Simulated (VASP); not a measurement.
# Zn (Zinc): structure and properties in VASP

What structure does Zn (Zinc) take at this level, and what are its properties? The steps: full relaxation (PBEsol), second relaxation, single point with fields (PBEsol), band structure (PBEsol), density of states (PBEsol), volume scan with PBEsol, fit for PBEsol and relaxing the atoms (PBEsol) with a changed input. The start is a cell from a database of measured crystal structures.

Program: VASP 6.6.1. Level of theory: PBEsol; plane waves and PAW (Zn). Results are calculated unless marked as measured.

This is a report of a sequence of runs, with most program output left out.

## (1) Starting point

Before any relaxation, the start is as follows. Symmetry: P6_3/mmc, No. 194, hexagonal system. Conventional cell: a = 2.665 Å, b = 2.665 Å, c = 4.947 Å, α = 90.00°, β = 90.00°, γ = 120.00°. Nearest to Zn lie 12 Zn at 2.66 to 2.91 Å.

## (2) Full relaxation (PBEsol)

Properties are meant for the cell that this level of theory prefers, so cell and atoms are relaxed first (ISIF = 3) until forces and stress are small; EDIFFG sets the threshold. PBEsol restores the gradient expansion of exchange and is tuned for the cells of solids.

Input file INCAR:

```
SYSTEM = Zn
PREC = Accurate
ENCUT = 400
EDIFF = 1E-06
NELM = 100
ISMEAR = 1
SIGMA = 0.2
LREAL = .FALSE.
ALGO = Normal
GGA = PS
NBANDS = 18
LORBIT = 11
LWAVE = .FALSE.
LCHARG = .FALSE.
KPAR = 2
IBRION = 2
NSW = 60
ISIF = 3
EDIFFG = -0.01
```

Input file POSCAR:

```
Zn
1.0
    2.6648000000      0.0000000000      0.0000000000
   -1.3324000000      2.3077844960      0.0000000000
    0.0000000000      0.0000000000      4.9467000000
Zn
2
Direct
    0.3333333333      0.6666666667      0.2500000000
    0.6666666667      0.3333333333      0.7500000000
```

Input file KPOINTS:

```
Automatic mesh
0
Gamma
8 8 4
0 0 0
```

Potentials, in the order of the species: Zn (PBE family, release 64).

The run is started by

```console
$ mpirun -np 2 vasp_std
```

It took 20 s on 2 MPI ranks of AMD EPYC 9R45, shared host; peak memory 0.23 GiB; 39 s of CPU time.

The k-mesh is coarse for a metal. The PAW data sets were made with PBE, which is usual practice but a small mismatch for other functionals. After so large a change of volume the plane waves of the start cell no longer fit, so the final stress carries a basis-set error. The run keeps the 24 symmetry operations of its start, so it cannot find a distortion of lower symmetry.

Step by step:

```tsv
step	energy less that of the first step (eV)	largest force (eV/Å)	pressure (GPa)	volume (Å³)
1	0.0000	0.0000	-5.41	30.42
2	-0.0478	0.0000	0.33	28.21
3	-0.0480	0.0000	0.94	28.06
4	-0.0665	0.0000	0.51	27.81
5	-0.0685	0.0000	4.15	26.94
6	-0.0886	0.0000	1.65	27.47
7	-0.0903	0.0000	2.50	27.21
8	-0.0927	0.0000	2.20	27.32
9	-0.0939	0.0000	-1.41	28.30
10	-0.0965	0.0000	0.33	27.85
11	-0.0965	0.0000	-0.03	27.90
12	-0.0965	0.0000	0.00	27.88
13	-0.0965	0.0000	0.06	27.86
14	-0.0966	0.0000	0.00	27.89
```

```tsv
conventional cell, symmetrised	before	after	change
a (Å)	2.665	2.684	+0.7 %
b (Å)	2.665	2.684	+0.7 %
c (Å)	4.947	4.472	-9.6 %
volume (Å³/atom)	15.21	13.95	-8.3 %
```

The relaxed structure:

```xyz
2
Lattice="2.6836 0.0000 0.0000 -1.3418 2.3241 0.0000 0.0000 0.0000 4.4723" Properties=species:S:1:pos:R:3 pbc="T T T"
Zn    0.0000    1.5494    1.1181
Zn    1.3418    0.7747    3.3542
```

This step gave:

* electrons: 24
* bands: 18
* irreducible k-points: 30
* symmetry operations: 24
* free energy (TOTEN): -3.206 eV
* energy at zero smearing: -3.206 eV
* Fermi energy: 3.631 eV
* pressure: 0.003351 GPa
* metallic, judged on the points sampled: yes
* SCF cycles over all ionic steps: 95

It ends with forces that vanish by symmetry and a pressure of 0.00 GPa. The volume lies -8.3 % from that of the database's start, part of which can be the thermal and zero-point expansion of its experiment.

## (3) Second relaxation

The basis stayed that of the start cell while the cell moved. A rerun from the cell reached resets it; the error of the finite cutoff stays. The mesh changes with the cell too.

INCAR is that of step 2.

Input file POSCAR:

```
Zn
1.0
    2.6836236831      0.0000000000      0.0000000000
   -1.3418118415      2.3240862837      0.0000000000
    0.0000000000      0.0000000000      4.4722586299
Zn
2
Direct
    0.3333333333      0.6666666667      0.2500000000
    0.6666666667      0.3333333333      0.7500000000
```

Input file KPOINTS:

```
Automatic mesh
0
Gamma
8 8 5
0 0 0
```

The run is started by

```console
$ mpirun -np 2 vasp_std
```

It took 4.2 s on 2 MPI ranks; peak memory 0.21 GiB.

Step by step:

```tsv
step	energy less that of the first step (eV)	largest force (eV/Å)	pressure (GPa)	volume (Å³)
1	0.0000	0.0000	-0.18	27.89
2	-0.0012	0.0000	-0.03	27.83
```

```tsv
conventional cell, symmetrised	before	after	change
a (Å)	2.684	2.690	+0.2 %
b (Å)	2.684	2.690	+0.2 %
c (Å)	4.472	4.441	-0.7 %
volume (Å³/atom)	13.95	13.91	-0.2 %
```

The relaxed structure:

```xyz
2
Lattice="2.6899 0.0000 0.0000 -1.3450 2.3295 0.0000 0.0000 0.0000 4.4411" Properties=species:S:1:pos:R:3 pbc="T T T"
Zn    0.0000    1.5530    1.1103
Zn    1.3450    0.7765    3.3308
```

Numbers from this step:

```yaml
free_energy_toten: -3.197 eV
fermi_energy: 3.807 eV
pressure: -0.03455 GPa
scf_cycles_over_all_ionic_steps: 18
```

It ends with forces that vanish by symmetry and a pressure of -0.03 GPa.

## (4) Single point with fields (PBEsol)

The relaxed cell gets a fresh self-consistent run, on a basis set for its own volume, to fix the density and to check the remaining stress.

Edit INCAR of step 3 so:

```diff
@@ -13,7 +13,5 @@
 LWAVE = .FALSE.
-LCHARG = .FALSE.
-KPAR = 2
-IBRION = 2
-NSW = 60
-ISIF = 3
-EDIFFG = -0.01
+LCHARG = .TRUE.
+ISIF = 2
+LELF = .TRUE.
+LVHAR = .TRUE.
```

Input file POSCAR:

```
Zn
1.0
    2.6899057505      0.0000000000      0.0000000000
   -1.3449528752      2.3295267136      0.0000000000
    0.0000000000      0.0000000000      4.4411008974
Zn
2
Direct
    0.3333333333      0.6666666667      0.2500000000
    0.6666666667      0.3333333333      0.7500000000
```

KPOINTS is that of step 3.

The run is started by

```console
$ mpirun -np 2 vasp_std
```

It took 3 s on 2 MPI ranks; peak memory 0.17 GiB; 5.1 s of CPU time.

Numbers from this step:

* SCF cycles: 11
* free energy (TOTEN): -3.196 eV
* pressure: 0.02283 GPa

Valence electrons inside each PAW sphere by angular momentum. Sphere charges, by row:

```tsv
atom	s (e)	p (e)	d (e)	tot (e)
Zn1	0.597	0.503	9.726	10.82
Zn2	0.597	0.503	9.726	10.82
```

ELF in the ac plane at fractional y = 0.333, with atoms of Zn within 0.2 Å of it. It is the smooth field of the valence electrons, not physical close to the nuclei.

Ten even steps from '_' (0.00) to '@' (0.42):
```
**######****++++++++++++++++
++**####**++++++======++++++
++**####++++++--::....::==++
++++##**++++==..________::++
++++##**++++--__________..==
++++##**++++--__________..==
++++##**++++--..________..==
++++####++++==::..____..--++
++**####++++++==--::--==++++
++**####**++++++++++++++++++
**##****##**++++++++++++++**
****++++****##**********####
++++++++++**##%%%%%%%%%%##**
++++++++++++**##@@@@@@%%##**
++++++++++++**##@@@@@@%%**++
++++++++++++++##%%@@@@%%**++
++++====++++++**%%@@@@%%**++
++++++++++++++**%%@@@@%%**++
++++++++++++**##@@@@@@%%**++
++++++++++++**##@@@@@@%%##++
++++++++++++**%%%%%%%%%%##**
**++++++++**################
##********##**++++++++++****
```
Columns run along a (2.7 Å), rows up along c (4.4 Å). Atoms in or near the plane, at fractional coordinates: Zn at (0.67, 0.75).

Valence density in the ac plane at fractional y = 0.333, with atoms of Zn within 0.2 Å of it. It is the smooth field of the valence electrons, not physical close to the nuclei.

Values in e/Å³, 23 rows by 14 columns:
```
 0  0  0  0  0  0  0  0  0  0  0  0  0  0
 0  0  0  0  0  0  0  1  1  1  1  1  0  0
 0  0  0  0  0  0  1  2  3  5  4  3  1  0
 0  0  0  0  0  0  1  4  8 11 10  7  3  1
 0  0  0  0  0  1  2  7 13 17 16 11  5  1
 0  0  0  0  0  1  2  7 14 18 17 12  5  2
 0  0  0  0  0  1  2  5 11 14 13  9  4  1
 0  0  0  0  0  0  1  3  6  8  7  5  2  1
 0  0  0  0  0  0  0  1  2  3  2  1  1  0
 0  0  0  0  0  0  0  0  0  1  1  0  0  0
 0  0  0  0  0  0  0  0  0  0  0  0  0  0
 0  0  0  0  0  0  0  0  0  0  0  0  0  0
 0  0  0  0  0  0  0  0  0  0  0  0  0  0
 0  0  0  0  0  0  0  0  0  0  0  0  0  0
 0  0  0  0  0  0  0  0  0  0  0  0  0  0
 0  1  1  1  1  0  0  0  0  0  0  0  0  0
 0  1  1  1  1  0  0  0  0  0  0  0  0  0
 0  1  1  1  1  0  0  0  0  0  0  0  0  0
 0  0  1  1  0  0  0  0  0  0  0  0  0  0
 0  0  0  0  0  0  0  0  0  0  0  0  0  0
 0  0  0  0  0  0  0  0  0  0  0  0  0  0
 0  0  0  0  0  0  0  0  0  0  0  0  0  0
 0  0  0  0  0  0  0  0  0  0  0  0  0  0
```
Columns run along a (2.7 Å), rows up along c (4.4 Å). Atoms in or near the plane, at fractional coordinates: Zn at (0.67, 0.75).

Electrostatic potential energy in the ac plane at fractional y = 0.333, with atoms of Zn within 0.2 Å of it. With pseudopotentials it is smooth inside the atoms' cores, unlike the true potential.

Ten even steps from '_' (-12 eV) to '@' (1 eV):
```
%%@@@@@@@@%%##++--::::==**##
##@@@@@@%%##==__________..++
**%%@@@@##==____......____..
--##%%%%**::__..::::::....__
::**%%%%++____..::----::..__
..**%%%%++____::::----::..__
::##%%%%**..__..::::::::..__
==%%@@%%##--__....::::..____
##%%@@@@%%**..____________--
%%@@@@@@@@##**--______..==**
@@@@@@@@@@%%%%##**++++**##%%
@@@@@@@@@@@@@@%%%%%%%%%%%%@@
%%######%%%%@@@@@@@@@@@@@@%%
##++++++**##%%@@@@@@@@@@@@%%
++::..::--++##%%@@@@@@@@%%##
::______..--**%%@@@@@@@@##**
..______..::++%%@@@@@@@@##++
::______..--++%%@@@@@@@@##++
--......::==**%%@@@@@@@@%%**
**==----==**%%@@@@@@@@@@%%##
####****##%%%%@@@@@@@@@@@@%%
%%%%%%%%%%%%@@@@@@@@@@@@@@@@
@@@@@@@@@@@@%%%%########%%%%
```
Columns run along a (2.7 Å; values clipped at the 3rd and 97th percentile), rows up along c (4.4 Å). Atoms in or near the plane, at fractional coordinates: Zn at (0.67, 0.75).

In this run the pressure is 0.02 GPa, small enough to go on; single stress components reach 0.05 GPa.

## (5) Band structure (PBEsol)

The mesh alone shows little of the dispersion and can miss band extrema, so KPOINTS_OPT adds a path through the symmetry points after the self-consistent cycle.

Input file INCAR:

```
SYSTEM = Zn
PREC = Accurate
ENCUT = 400
EDIFF = 1E-06
NELM = 100
ISMEAR = 1
SIGMA = 0.2
LREAL = .FALSE.
ALGO = Normal
GGA = PS
NBANDS = 24
LORBIT = 11
LWAVE = .FALSE.
LCHARG = .FALSE.
KPAR = 2
```

POSCAR is that of step 4.

KPOINTS is that of step 4.

Input file KPOINTS_OPT:

```
Line mode
16
Line-mode
Reciprocal
  0.00000000   0.00000000   0.00000000 GAMMA
  0.50000000   0.00000000   0.00000000 M

  0.50000000   0.00000000   0.00000000 M
  0.33333333   0.33333333   0.00000000 K

  0.33333333   0.33333333   0.00000000 K
  0.00000000   0.00000000   0.00000000 GAMMA

  0.00000000   0.00000000   0.00000000 GAMMA
  0.00000000   0.00000000   0.50000000 A

  0.00000000   0.00000000   0.50000000 A
  0.50000000   0.00000000   0.50000000 L

  0.50000000   0.00000000   0.50000000 L
  0.33333333   0.33333333   0.50000000 H

  0.33333333   0.33333333   0.50000000 H
  0.00000000   0.00000000   0.50000000 A

  0.50000000   0.00000000   0.50000000 L
  0.50000000   0.00000000   0.00000000 M

  0.33333333   0.33333333   0.00000000 K
  0.33333333   0.33333333   0.50000000 H
```

The run is started by

```console
$ mpirun -np 2 vasp_std
```

Elapsed: 10 s, on 2 MPI ranks; peak memory 0.22 GiB.

Numbers from this step:

| Quantity | Value |
| --- | --- |
| bands | 24 |
| pressure | 0.001566 GPa |

Electronic bands along the path, in eV, zero at the Fermi level; # counts the bands kept in this run:

```tsv
point	#9	#10	#11	#12	#13	#14	#15	#16
Γ	-7.79	-7.38	-7.38	-3.63	-1.65	15.91	15.91	17.85
0.53 of the way	-7.60	-7.59	-7.33	-0.82	-0.36	4.95	10.68	12.49
M	-7.30	-7.25	-3.75	-3.02	3.53	3.55	5.23	6.03
0.47 of the way	-7.36	-7.32	-3.04	-2.59	4.12	4.15	4.59	5.64
K	-7.43	-7.40	-1.00	-1.00	-0.81	5.72	6.23	6.23
0.47 of the way	-7.49	-7.35	-7.07	-0.03	0.17	5.34	5.71	12.81
Γ	-7.79	-7.38	-7.38	-3.63	-1.65	15.91	15.91	17.85
0.53 of the way	-7.66	-7.41	-7.41	-6.41	2.28	12.87	16.46	16.46
A	-7.51	-7.51	-7.51	-7.51	7.23	7.23	17.60	17.60
0.47 of the way	-7.51	-7.51	-6.71	-6.71	7.92	7.92	9.03	9.03
L	-7.27	-7.27	-2.55	-2.55	-0.27	-0.27	11.14	11.14
0.47 of the way	-7.33	-7.33	-1.78	-1.78	0.09	0.09	6.66	6.66
H	-7.36	-7.36	0.13	0.13	1.37	1.37	1.67	1.67
0.47 of the way	-7.36	-7.36	-5.78	-5.78	7.35	7.35	7.47	7.47
A	-7.51	-7.51	-7.51	-7.51	7.23	7.23	17.60	17.60
jump to L	-7.27	-7.27	-2.55	-2.55	-0.27	-0.27	11.14	11.14
0.47 of the way	-7.29	-7.26	-3.28	-2.78	0.95	1.18	8.97	9.33
M	-7.30	-7.25	-3.75	-3.02	3.53	3.55	5.23	6.03
jump to K	-7.43	-7.40	-1.00	-1.00	-0.81	5.72	6.23	6.23
0.47 of the way	-7.40	-7.40	-0.67	-0.67	-0.30	3.58	3.58	3.89
H	-7.36	-7.36	0.13	0.13	1.37	1.37	1.67	1.67
```

There is no gap at this level.

Of the bands kept, 4 cross the Fermi level on this path.

## (6) Density of states (PBEsol)

Here the states are counted by energy and projected on the atoms. The mesh is finer than in the run before.

Edit INCAR of step 5 so:

```diff
@@ -5,3 +5,3 @@
 NELM = 100
-ISMEAR = 1
+ISMEAR = -5
 SIGMA = 0.2
@@ -15 +15,2 @@
 KPAR = 2
+NEDOS = 2001
```

POSCAR is that of step 5.

Input file KPOINTS:

```
Automatic mesh
0
Gamma
12 12 7
0 0 0
```

The run is started by

```console
$ mpirun -np 2 vasp_std
```

It took 8.8 s on 2 MPI ranks; peak memory 0.24 GiB.

With tetrahedra the forces and stress of a metal are not exact derivatives of the energy.

Numbers from this step:

* SCF cycles: 13
* irreducible k-points: 76
* free energy (TOTEN): -3.145 eV
* Fermi energy: 3.745 eV
* pressure: -0.5956 GPa
* DOS at the Fermi level, one point of the energy grid: 0.3023 states/eV/cell

The density of states has structure finer than the step of the table below, so its rows give means over 1 eV, whole bins alone (the curve runs from -12.0 to 7.95 eV). Peaks (eV: height): total -8.4: 13.0, -8.2: 12.6, -8.0: 16.3, -7.3: 21.8; Zn p -1.9: 0.216, 2.0: 0.215, 3.3: 0.259, 4.7: 0.276; Zn s -8.8: 0.475, -7.2: 0.147, 2.0: 0.228; Zn d -8.4: 11.8, -8.2: 11.6, -8.0: 15.5, -7.3: 21.5.

States under -12.0 eV and over 8.0 eV are left out. Table of density of states by energy, zero at the Fermi level; means over each step; values in states/eV/cell:

```tsv
energy (eV)	total	Zn p	Zn s	Zn d
-11	0.0758	0.00187	0.0397	4.8e-4
-10	0.258	0.0141	0.117	0.0195
-9	3.39	0.0590	0.252	2.66
-8	12.1	0.115	0.0804	11.4
-7	5.07	0.0379	0.0718	4.83
-6	0.443	0.0584	0.0951	0.169
-5	0.454	0.0856	0.105	0.111
-4	0.523	0.129	0.107	0.0895
-3	0.512	0.148	0.0899	0.0712
-2	0.583	0.184	0.0929	0.0741
-1	0.469	0.144	0.0794	0.0630
0	0.376	0.0950	0.0886	0.0548
1	0.626	0.134	0.175	0.0936
2	0.713	0.181	0.171	0.0978
3	0.795	0.231	0.160	0.102
4	0.707	0.223	0.122	0.0901
5	0.680	0.226	0.101	0.0899
6	0.657	0.213	0.0998	0.0920
7	0.799	0.258	0.115	0.118
```

The finer mesh and the other smearing move the Fermi level by -0.06 eV from the 8×8×5 run, one measure of the sampling error in the zero of the bands above. Of the states within 0.3 eV of the Fermi level, the largest shares in the PAW spheres are Zn p 25 %, Zn s 24 % and Zn d 15 %. The rest lies in smaller channels or between the spheres.

## (7) Volume scan with PBEsol, volume scale 0.94

An equation of state needs energies on both sides of the minimum, all on one mesh and cutoff.

Input file INCAR:

```
SYSTEM = Zn
PREC = Accurate
ENCUT = 400
EDIFF = 1E-06
NELM = 100
ISMEAR = 1
SIGMA = 0.2
LREAL = .FALSE.
ALGO = Normal
GGA = PS
NBANDS = 18
LORBIT = 11
LWAVE = .FALSE.
LCHARG = .FALSE.
KPAR = 2
ISIF = 2
```

Input file POSCAR:

```
Zn
1.0
    2.6349943069      0.0000000000      0.0000000000
   -1.3174971534      2.2819720085      0.0000000000
    0.0000000000      0.0000000000      4.3504407465
Zn
2
Direct
    0.3333333333      0.6666666667      0.2500000000
    0.6666666667      0.3333333333      0.7500000000
```

Input file KPOINTS:

```
Automatic mesh
0
Gamma
8 8 5
0 0 0
```

The run is started by

```console
$ mpirun -np 2 vasp_std
```

Run time: 2.6 s. Hardware: 2 MPI ranks; peak memory 0.2 GiB.

The scan keeps the cell's shape and the fractional positions fixed.

This step gave:

- SCF cycles: 11
- bands: 18
- irreducible k-points: 30
- free energy (TOTEN): -3.154 eV
- energy at zero smearing: -3.154 eV
- Fermi energy: 4.454 eV
- pressure: 7.154 GPa

The pressure here is 7.15 GPa.

## (8) Volume scan with PBEsol, volume scale 0.96

INCAR is that of step 7.

Input file POSCAR:

```
Zn
1.0
    2.6535512163      0.0000000000      0.0000000000
   -1.3267756081      2.2980427634      0.0000000000
    0.0000000000      0.0000000000      4.3810786626
Zn
2
Direct
    0.3333333333      0.6666666667      0.2500000000
    0.6666666667      0.3333333333      0.7500000000
```

KPOINTS is that of step 7.

The run is started by

```console
$ mpirun -np 2 vasp_std
```

The job ended after 2.8 s (2 MPI ranks; peak memory 0.19 GiB).

Numbers from this step:

```yaml
free_energy_toten: -3.177 eV
fermi_energy: 4.233 eV
pressure: 4.476 GPa
```

The pressure falls from 7.15 to 4.48 GPa.

The run ends at a pressure of 4.48 GPa.

## (9) Volume scan with PBEsol, volume scale 0.98

INCAR is that of step 8.

Input file POSCAR:

```
Zn
1.0
    2.6718521478      0.0000000000      0.0000000000
   -1.3359260739      2.3138918350      0.0000000000
    0.0000000000      0.0000000000      4.4112939530
Zn
2
Direct
    0.3333333333      0.6666666667      0.2500000000
    0.6666666667      0.3333333333      0.7500000000
```

KPOINTS is that of step 8.

The run is started by

```console
$ mpirun -np 2 vasp_std
```

Run time: 2.8 s. Hardware: 2 MPI ranks; peak memory 0.2 GiB; 4.5 s of CPU time.

## A fault in the set-up: too coarse a k mesh for zinc's shape

The cell relaxation of Zn at PBEsol with a starting volume of 13.95 Å³ an atom has an 8×8×5 mesh, and ends at c/a = 1.651, where about 1.86 is measured. Zinc's energy changes very little with c/a, and its unusually long axis comes from details of the Fermi surface. On a coarse mesh the sampling error is larger than that, and makes false minima. VASP doesn't warn of it.

Below, "first run" is the cell relaxation of Zn at PBEsol with a starting volume of 13.95 Å³ an atom. The reruns start where that run ended, on denser meshes, with tighter thresholds and a higher cutoff for a clean stress. Each is started again from its own end until its cell changes by under 0.1 %. Changes from the first run's INCAR to the rerun's:

```diff
-ENCUT = 400
+ENCUT = 520
-EDIFF = 1E-06
+EDIFF = 1E-08
-KPAR = 2
+KPAR = 4
-NSW = 60
+NSW = 80
-EDIFFG = -0.01
+EDIFFG = -0.002
```

The rerun's KPOINTS:

```
Automatic mesh
0
Gamma
54 54 30
0 0 0
```

KPAR sets how the ranks divide the work, and VASP may round the number of bands up to suit it. Started by `mpirun -np 8 vasp_std`, the last run ends with:

```text
DAV:  12    -0.316974103092E+01    0.28722E-06   -0.17267E-08132438   0.260E-03    0.528E-04
DAV:  13    -0.316974104687E+01   -0.15948E-07   -0.77829E-09 84402   0.143E-03    0.594E-05
DAV:  14    -0.316974104729E+01   -0.41609E-09   -0.15945E-09 82268   0.383E-04
   1 F= -.31697410E+01 E0= -.31697806E+01  d E =-.316974E+01
 curvature:   0.00 expect dE= 0.000E+00 dE for cont linesearch  0.000E+00
 trial: gam= 0.00000 g(F)=  0.183E-46 g(S)=  0.297E-06 ort = 0.000E+00 (trialstep = 0.100E+01)
 search vector abs. value=  0.297E-06
 reached required accuracy - stopping structural energy minimisation
```

The runs side by side:

| run | ENCUT (eV) | k mesh | lattice constant a (Å) | lattice constant c (Å) | c/a | wall time |
| --- | --- | --- | --- | --- | --- | --- |
| first run | 400 | 8×8×5 | 2.690 | 4.441 | 1.651 | 4.2 s on 2 ranks |
| the same again | 400 | 8×8×5 | 2.690 | 4.441 | 1.651 | 6.5 s on 2 ranks |
| test | 520 | 20×20×12 | 2.640 | 4.669 | 1.769 | 5.7 min on 2 ranks, 2 runs |
| test | 520 | 26×26×14 | 2.630 | 4.721 | 1.795 | 8.7 min on 2 ranks, 2 runs |
| test | 520 | 30×30×16 | 2.606 | 4.851 | 1.861 | 9.2 min on 4 ranks, 3 runs |
| test | 520 | 36×36×20 | 2.610 | 4.830 | 1.851 | 21 min on 4 ranks, 3 runs |
| test | 520 | 46×46×24 | 2.615 | 4.799 | 1.835 | 17 min on 8 ranks, 3 runs |
| rerun | 520 | 54×54×30 | 2.613 | 4.811 | 1.841 | 52 min on 8 ranks, 3 runs |

The last three rows agree within 0.031 Å and 0.016 in c/a, so the tabulated values have converged to about that. The first run was on 2 MPI ranks of AMD EPYC 9R45 (Zen 5), shared host. The later ones used another build of VASP 6.6.1, on AMD EPYC (Zen 3, Zen 4 and Zen 5) in virtual machines on shared hosts, so their times compare only roughly.

The lattice constant a goes from 2.690 to 2.613 Å (-2.9 %), the lattice constant c goes from 4.441 to 4.811 Å (+8.3 %) and c/a goes from 1.651 to 1.841 (+11.5 %). The short axis came from the settings, and isn't this functional's prediction for zinc. Other numbers and conclusions above that rest on the first settings weren't redone in this section, and may shift too.

[end of part 1 of 2]

[Lines on the potential files, build, host, timing and source positions are cut from VASP's logs without a mark.]

[Logs are printed without paths, hosts, clocks, repeated set-up lines and the standing remarks that a program may print on its own settings, such as how far it seeks lower states.]

[Hosts, paths, dates, database ids (printed as entryN), source tags and the programs' standing remarks are cut or masked in the printed files.]

[In band tables of VASP the shares of atoms and orbitals are scaled to a sum of 1 inside the atoms' spheres.]
